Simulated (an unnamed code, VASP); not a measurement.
**Two plane-wave programs on TaAl5B**

Contents of INCAR:

```
SYSTEM = TaAl5B
ALGO = Normal
EDIFF = 1E-7
EDIFFG = -0.08
ENCUT = 600
GGA = PE
IBRION = 2
ISIF = 3
ISMEAR = 0
LASPH = .True.
LCHARG = .False.
LREAL = .False.
LWAVE = .False.
NELM = 60
NSW = 36
PREC = Accurate
SIGMA = 0.2
```

KPOINTS

```
k-points
0
Gamma
  6 6 1
  0 0 0
```

Contents of POSCAR:

```
TaAl5B
1.0
    3.1000000000      0.0000000000      0.0000000000
   -1.5500000000      2.6846787500      0.0000000000
    0.0000000000      0.0000000000     25.0000000000
Ta Al B
2 10 2
Direct
    0.0000000000      0.0000000000      0.4340000000
    0.0000000000      0.0000000000      0.5660000000
    0.6666666700      0.3333333300      0.2760000000
    0.0000000000      0.0000000000      0.1970000000
    0.3333333300      0.6666666700      0.1180000000
    0.6666666700      0.3333333300      0.0390000000
    0.3333333300      0.6666666700      0.9610000000
    0.6666666700      0.3333333300      0.6450000000
    0.3333333300      0.6666666700      0.3550000000
    0.0000000000      0.0000000000      0.8030000000
    0.6666666700      0.3333333300      0.8820000000
    0.3333333300      0.6666666700      0.7240000000
    0.3333333300      0.6666666700      0.5000000000
    0.6666666700      0.3333333300      0.5000000000
```

Input for the unnamed code:

```yaml
crystal:
  lattice:
    - [3.1, 0.0, 0.0]
    - [-1.55, 2.68467875, 0.0]
    - [0.0, 0.0, 25.0]
  atoms:
    - { symbol: Ta, position: [0.0, 0.0, 0.434] }
    - { symbol: Ta, position: [0.0, 0.0, 0.566] }
    - { symbol: Al, position: [0.66666667, 0.33333333, 0.276] }
    - { symbol: Al, position: [0.0, 0.0, 0.197] }
    - { symbol: Al, position: [0.33333333, 0.66666667, 0.118] }
    - { symbol: Al, position: [0.66666667, 0.33333333, 0.039] }
    - { symbol: Al, position: [0.33333333, 0.66666667, 0.961] }
    - { symbol: Al, position: [0.66666667, 0.33333333, 0.645] }
    - { symbol: Al, position: [0.33333333, 0.66666667, 0.355] }
    - { symbol: Al, position: [0.0, 0.0, 0.803] }
    - { symbol: Al, position: [0.66666667, 0.33333333, 0.882] }
    - { symbol: Al, position: [0.33333333, 0.66666667, 0.724] }
    - { symbol: B, position: [0.33333333, 0.66666667, 0.5] }
    - { symbol: B, position: [0.66666667, 0.33333333, 0.5] }
basis:
  ecutwfc: 420
kpoints:
  mp_grid: { grid: [6, 6, 1] }
hamiltonian:
  xc: pbe
scf:
  occupations: { method: gaussian, width: 0.2 }
  lower_state_search: "off"
output:
  forces: true
  stress: true
  eigenvalues: true
relax:
  adjacent_minimum: "off"
  f_tol: 0.08
  max_steps: 16
  cell: { stress_tol: 0.8 }
```

Alike in both runs: task relaxation of cell and atoms; functional PBE; k mesh 6 × 6 × 1; occupations gaussian, width 0.2 eV; no spin polarisation.

```csv
,VASP,unnamed code
version,VASP 6.6.1,unnamed code
potentials or method,"VASP PAW PBE potentials, release 64 (Ta_pv, Al, B), cutoff 600 eV","scalar-relativistic, plane waves, PAW"
valence electrons in the cell,58,62
```

|  | VASP | unnamed code | unnamed code less VASP |
| --- | --- | --- | --- |
| gap on the k mesh at the Fermi level, each at its own relaxed structure (eV) | none | none | - |
| relaxed volume (Å³/atom) | 15.56 | 15.52 | -0.038 |
| relaxed cell length with the largest relative difference (Å) | 2.962 | 2.959 | -0.0025 |

A gap of «none» marks a metal or a gap that the smearing closes. VASP's potentials hold 58 valence electrons a cell and the unnamed code's 62, so a difference there can come from the potentials and not from the codes.

The k mesh is coarse, so the values compare programs but aren't converged. Spin-orbit coupling is off throughout. Noted on VASP's run: too few bands were computed for a metal, which may touch its energy and stress.

How long it took:

|  | unnamed code | VASP |
| --- | --- | --- |
| wall time | 39 s | not given |
| run on | 1 thread | 1 core |
| processor | Intel Xeon Platinum 8488C (Sapphire Rapids) | Intel Xeon Platinum 8488C (Sapphire Rapids) |
| launch command | `dft run input.yaml --threads 1 --pin off --max-ram 2560MiB --backend cpu --events-out ev --progress --plain --runs-dir out` | `mpirun -np 1 vasp_std > vasp.out` |

Each time is that of a single run on a host shared with other jobs, which can slow it. The unnamed code's time covers its whole relaxation, of 7 steps. The unnamed code was a development build.

Refining the calculation:

There is a warning in the output of the VASP run above:

```
Your highest band is occupied at some k-points! Unless you are
performing a calculation for an insulator or semiconductor, without
unoccupied bands, you have included TOO FEW BANDS!! Please increase
the parameter NBANDS in file INCAR to ensure that the highest band
is unoccupied at all k-points. It is always recommended to include
a few unoccupied bands to accelerate the convergence of
molecular-dynamics runs (even for insulators or semiconductors),
since the presence of unoccupied bands improves wavefunction
prediction and helps to suppress 'band-crossings'.
```

With 37 bands the highest one wasn't always empty. A run without an empty band can't tell whether further states should be occupied, and if they should, its results are off.

The run was repeated with this line in the INCAR, all else as before:

```
NBANDS = 52
```

The warning no longer appears.

|  | first run | second run |
| --- | --- | --- |
| relaxed volume per atom (Å³) | 15.56 | 15.53 |
| relaxed length of the first cell vector (Å) | 2.962 | 2.961 |

Here the values hardly move, which could only be known by checking.

Both runs used VASP 6.6.1, the later one in a build with local bug fixes.
